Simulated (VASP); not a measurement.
# MgO (Fm-3m) in VASP: a series of runs, part 2 of 2

VASP 6.6.1. The steps go on from the part before.

## (4) Relaxation of cell and atoms, r2SCAN

This run uses another cell than the first one, of 9.62 Å³/atom, 1.035 times its volume.

POSCAR

```
MgO
1.0
    0.0000000000      2.1267050319      2.1267050319
    2.1267050319      0.0000000000      2.1267050319
    2.1267050319      2.1267050319      0.0000000000
Mg O
1 1
Direct
    0.0000000000      0.0000000000      0.0000000000
    0.5000000000      0.5000000000      0.5000000000
```

INCAR.step1

```
SYSTEM = MgO
PREC     = Accurate       ! precision mode
ENCUT    = 660            ! plane-wave cutoff, eV
ISMEAR   = -1             ! smearing method
SIGMA    = 0.02           ! smearing width, eV
LREAL    = .FALSE.        ! projectors in reciprocal space
LASPH    = .TRUE.         ! aspherical terms in the spheres
NELM     = 120            ! most SCF steps
GGA      = PE             ! functional
ALGO     = Normal         ! electronic algorithm
EDIFF    = 1E-5           ! SCF threshold, eV
LWAVE    = .TRUE.         ! write WAVECAR
LCHARG   = .FALSE.        ! write CHGCAR
GGA_COMPAT= .FALSE.      
IBRION   = 2              ! ionic algorithm
ISIF     = 3              ! what is computed and relaxed
EDIFFG   = -0.005         ! ionic threshold
NELMIN   = 4            
NSW      = 100            ! ionic steps
```

INCAR.step2

```
SYSTEM = MgO
PREC     = Accurate       ! precision mode
ENCUT    = 660            ! plane-wave cutoff, eV
EDIFF    = 1E-7           ! SCF threshold, eV
ISMEAR   = -1             ! smearing method
SIGMA    = 0.02           ! smearing width, eV
LREAL    = .FALSE.        ! projectors in reciprocal space
LASPH    = .TRUE.         ! aspherical terms in the spheres
NELM     = 120            ! most SCF steps
ALGO     = Normal         ! electronic algorithm
ISIF     = 3              ! what is computed and relaxed
LWAVE    = .FALSE.        ! write WAVECAR
LCHARG   = .FALSE.        ! write CHGCAR
METAGGA  = R2SCAN         ! meta-GGA
LMIXTAU  = .TRUE.       
IBRION   = 2              ! ionic algorithm
NSW      = 80             ! ionic steps
EDIFFG   = -0.005         ! ionic threshold
ISTART   = 1            
GGA_COMPAT= .FALSE.      
NELMIN   = 4
```

KPOINTS

```
Automatic mesh
0
G
  10 10 10
  0 0 0
```

Potentials or basis: VASP PAW PBE potentials, release 64 (Mg_sv, O).

The run is started by

```bash
cat potpaw_PBE.64/Mg_sv/POTCAR potpaw_PBE.64/O/POTCAR > POTCAR
cp INCAR.step1 INCAR
mpirun -np 1 vasp_std > vasp.out
cp INCAR.step2 INCAR
mpirun -np 1 vasp_std > vasp.out
```

OUTCAR:

```text
SYSTEM = MgO
   PREC = Accurate
   ENCUT = 660
   EDIFF = 1E-7
   ISMEAR = -1
   LREAL = .FALSE.
   LASPH = .TRUE.
   NELM = 120
   ISIF = 3
   METAGGA = R2SCAN
   IBRION = 2
   NSW = 80
   EDIFFG = -0.005
   ISTART = 1
   NELMIN = 4

 ion  position               nearest neighbor table
   1  0.000  0.000  0.000-   2 2.13   2 2.13   2 2.13   2 2.13   2 2.13   2 2.13
   2  0.500  0.500  0.500-   1 2.13   1 2.13   1 2.13   1 2.13   1 2.13   1 2.13

  LATTYP: Found a face centered cubic cell.
 ALAT       =     4.2534100638

  Lattice vectors:

 A1 = (   0.0000000000,   2.1267050319,   2.1267050319)
 A2 = (   2.1267050319,   0.0000000000,   2.1267050319)
 A3 = (   2.1267050319,   2.1267050319,   0.0000000000)

Analysis of symmetry for initial positions (statically):
=====================================================================
 Subroutine PRICEL returns:
 Original cell was already a primitive cell.

 Routine SETGRP: Setting up the symmetry group for a
 face centered cubic supercell.

 Subroutine GETGRP returns: Found 48 space group operations
 (whereof 48 operations were pure point group operations)
 out of a pool of 48 trial point group operations.

The static configuration has the point symmetry O_h .

Analysis of symmetry for dynamics (positions and initial velocities):
=====================================================================
 Subroutine PRICEL returns:
 Original cell was already a primitive cell.

 Routine SETGRP: Setting up the symmetry group for a
 face centered cubic supercell.

 Subroutine GETGRP returns: Found 48 space group operations
 (whereof 48 operations were pure point group operations)
 out of a pool of 48 trial point group operations.

The dynamic configuration has the point symmetry O_h .

 Subroutine INISYM returns: Found 48 space group operations
 (whereof 48 operations are pure point group operations),
[... 136 lines left out ...]

 number of electron      15.9999997 magnetization

 Free energy of the ion-electron system (eV)
  ---------------------------------------------------
  ext. energy  EPLUGINS =         0.00000000
  ---------------------------------------------------
  free energy    TOTEN  =       -16.16602193 eV

  energy without entropy =      -16.16602193  energy(sigma->0) =      -16.16602193

------------------------ aborting loop because EDIFF is reached ----------------------------------------

  FORCE on cell =-STRESS in cart. coord.  units (eV):
  Direction    XX          YY          ZZ          XY          YZ          ZX
  --------------------------------------------------------------------------------------
  -------------------------------------------------------------------------------------
  Total       -0.6599948     -0.6599948     -0.6599948      0.0000000     -0.0000000      0.0000000
  in kB      -54.9666537    -54.9666537    -54.9666537      0.0000000     -0.0000000      0.0000000
  external PRESSURE =     -54.9666537 kB  Pullay stress =       0.0000000 kB
[... 95 lines left out ...]
--------------------------------------- Ionic step        4  -------------------------------------------

 number of electron      15.9999994 magnetization

 Free energy of the ion-electron system (eV)
  ---------------------------------------------------
  ext. energy  EPLUGINS =         0.00000000
  ---------------------------------------------------
  free energy    TOTEN  =       -16.17749125 eV

  energy without entropy =      -16.17749125  energy(sigma->0) =      -16.17749125

 E-fermi :   3.0776     XC(G=0): -12.0778

 val. band max:        2.5574349822   @ k =   0.0000   0.0000   0.0000
 cond. band min:       8.2821124168   @ k =   0.0000   0.0000   0.0000
 fundamental gap:      5.7246774346
 Fermi energy:         3.0775678456

 k-point     1 :       0.0000    0.0000    0.0000
  band No.  band energies     occupation
      1     -72.3894      2.00000
      2     -37.4813      2.00000
      3     -37.4813      2.00000
      4     -37.4813      2.00000
      5     -15.6644      2.00000
      6       2.5574      2.00000
      7       2.5574      2.00000
      8       2.5574      2.00000
      9       8.2821      0.00000
     10      19.4576      0.00000
     11      19.4576      0.00000
     12      19.4576      0.00000
[... 331 lines left out ...]
 k-point    24 :       0.4000    0.3000    0.0000
  band No.  band energies     occupation
      1     -72.3804      2.00000
      2     -37.5421      2.00000
      3     -37.5057      2.00000
      4     -37.5032      2.00000
      5     -14.4426      2.00000
      6      -1.0250      2.00000
      7       1.2362      2.00000
      8       1.4505      2.00000
      9      13.2522      0.00000
     10      13.7517      0.00000
     11      17.4854      0.00000
     12      22.1969      0.00000

 [... further k-points ...]

------------------------ aborting loop because EDIFF is reached ----------------------------------------

  FORCE on cell =-STRESS in cart. coord.  units (eV):
  Direction    XX          YY          ZZ          XY          YZ          ZX
  --------------------------------------------------------------------------------------
  -------------------------------------------------------------------------------------
  Total        0.0000498      0.0000498      0.0000498     -0.0000000      0.0000000      0.0000000
  in kB        0.0042965      0.0042965      0.0042965     -0.0000000      0.0000000      0.0000000
  external PRESSURE =       0.0042965 kB  Pullay stress =       0.0000000 kB
[... 17 lines left out ...]
  FREE ENERGIE OF THE ION-ELECTRON SYSTEM (eV)
  ---------------------------------------------------
  free  energy   TOTEN  =       -16.1774912495 eV

  energy  without entropy=      -16.1774912495  energy(sigma->0) =      -16.17749125

 reached required accuracy - stopping structural energy minimisation
```

OUTCAR.step1:

```text
SYSTEM = MgO
   PREC = Accurate
   ENCUT = 660
   ISMEAR = -1
   LREAL = .FALSE.
   LASPH = .TRUE.
   NELM = 120
   GGA = PE
   EDIFF = 1E-5
   IBRION = 2
[... 629 lines left out ...]
      2.12353      2.12353      4.24705         0.000000     -0.000000     -0.000000
      2.12353      2.12353      2.12353        -0.000000      0.000000      0.000000
 -----------------------------------------------------------------------------------
    total drift:                                0.000000      0.000000      0.000000

  FREE ENERGIE OF THE ION-ELECTRON SYSTEM (eV)
  ---------------------------------------------------
  free  energy   TOTEN  =       -11.8962338854 eV

  energy  without entropy=      -11.8962338854  energy(sigma->0) =      -11.89623389

 reached required accuracy - stopping structural energy minimisation
```

Run time: 6.6 min. Hardware: 1 thread of AMD EPYC 7R43 (Zen 3), shared host; peak memory 0.13 GiB.

What came out:

```
Free energy                            : -16.1775 eV
Relaxed volume                         : 9.28 Å³/atom
Relaxed cell                           : a = 2.972 Å, b = 2.972 Å, c = 2.972 Å, α = 60.00°, β = 60.00°, γ = 60.00°
Space group after relaxing (to 0.05 Å) : Fm-3m (No. 225)
Energy gained by relaxing              : 5.7 meV/atom
Ionic steps                            : 4
Pressure after relaxing                : 0.0 GPa
Band gap on the k mesh                 : 5.72 eV, direct
```

The path:
```tsv
step	energy change (eV)	largest force (eV/Å)	pressure (GPa)	volume (Å³)
1	0.0000	0.0000	-5.50	19.24
2	-0.0099	0.0000	1.95	18.33
3	-0.0115	0.0000	-0.14	18.57
4	-0.0115	0.0000	0.00	18.56
```

Final structure:
```
CELL_PARAMETERS angstrom
0.00000 2.10126 2.10126
2.10126 0.00000 2.10126
2.10126 2.10126 0.00000
ATOMIC_POSITIONS crystal
Mg 0.00000 0.00000 0.00000
O 0.50000 0.50000 0.50000
```

Caveat: the PAW data sets were made with another functional, which shifts forces and pressure a little. r2SCAN opens gaps a little over a GGA but as a rule still falls short of measured ones.

## (5) Overview

| task | level | potentials or basis | cell | cutoff (eV) | smearing | gap on the mesh (eV) | pressure (GPa) |
| --- | --- | --- | --- | --- | --- | --- | --- |
| single point | r2SCAN | VASP PAW PBE potentials, release 64 (Mg_sv, O) | a = 2.973 Å, angles 60.0°, 2 atoms | 660 | fermi-dirac 0.02 eV | 5.71 | -0.2 |
| single point | LDA | VASP PAW LDA potentials, release 64 (Mg_sv, O) | a = 2.973 Å, angles 60.0°, 2 atoms | 600 | gaussian 0.01 eV | 4.73 | -4.9 |
| relaxation of cell and atoms | r2SCAN | VASP PAW PBE potentials, release 64 (Mg_sv, O) | relaxed from a = 3.008 Å, angles 60.0°, 2 atoms | 660 | fermi-dirac 0.02 eV | 5.72 | 0.0 |

Alike in all rows: no spin polarisation; k mesh 10 × 10 × 10.

Caveats: the PAW data sets were made with another functional, which shifts forces and pressure a little (some runs); the cutoff is under 1.25 times the usual one of these potentials, so pressure, stress and relaxed cells hold a basis-set (Pulay) error (some runs).

Absolute energies hang on the potentials; compare differences alone.

Checking the settings:

There is a fault in the input of one of the VASP runs behind these results (MgO, LDA, 10×10×10 mesh, Mg_sv; its input isn't in this part, but step 5 uses its results). ENCUT = 600 eV leaves little margin over the default cutoff (ENMAX) of the Mg_sv potential. An incomplete basis shows most in the stress, where it acts as a false pressure (Pulay stress), and so also in a relaxed cell. The usual choice for stresses is about 1.3 times the largest ENMAX.

The run was repeated with this line in the INCAR, all else as before:

```
ENCUT = 650
```

|  | first run | second run |
| --- | --- | --- |
| pressure (GPa) | -4.94 | -5.32 |
| gap on the k mesh (eV) | 4.73 | 4.73 |

With the change the pressure falls by 0.38 GPa. As far as this setting goes, the second run's values are the better ones. The other settings and the input cell are as before, and weren't tested.

Both runs used VASP 6.6.1, the later one in a build with local bug fixes that don't change this comparison. The second took 7.7 s on one core of an Intel Xeon 6975P-C, on a shared host.
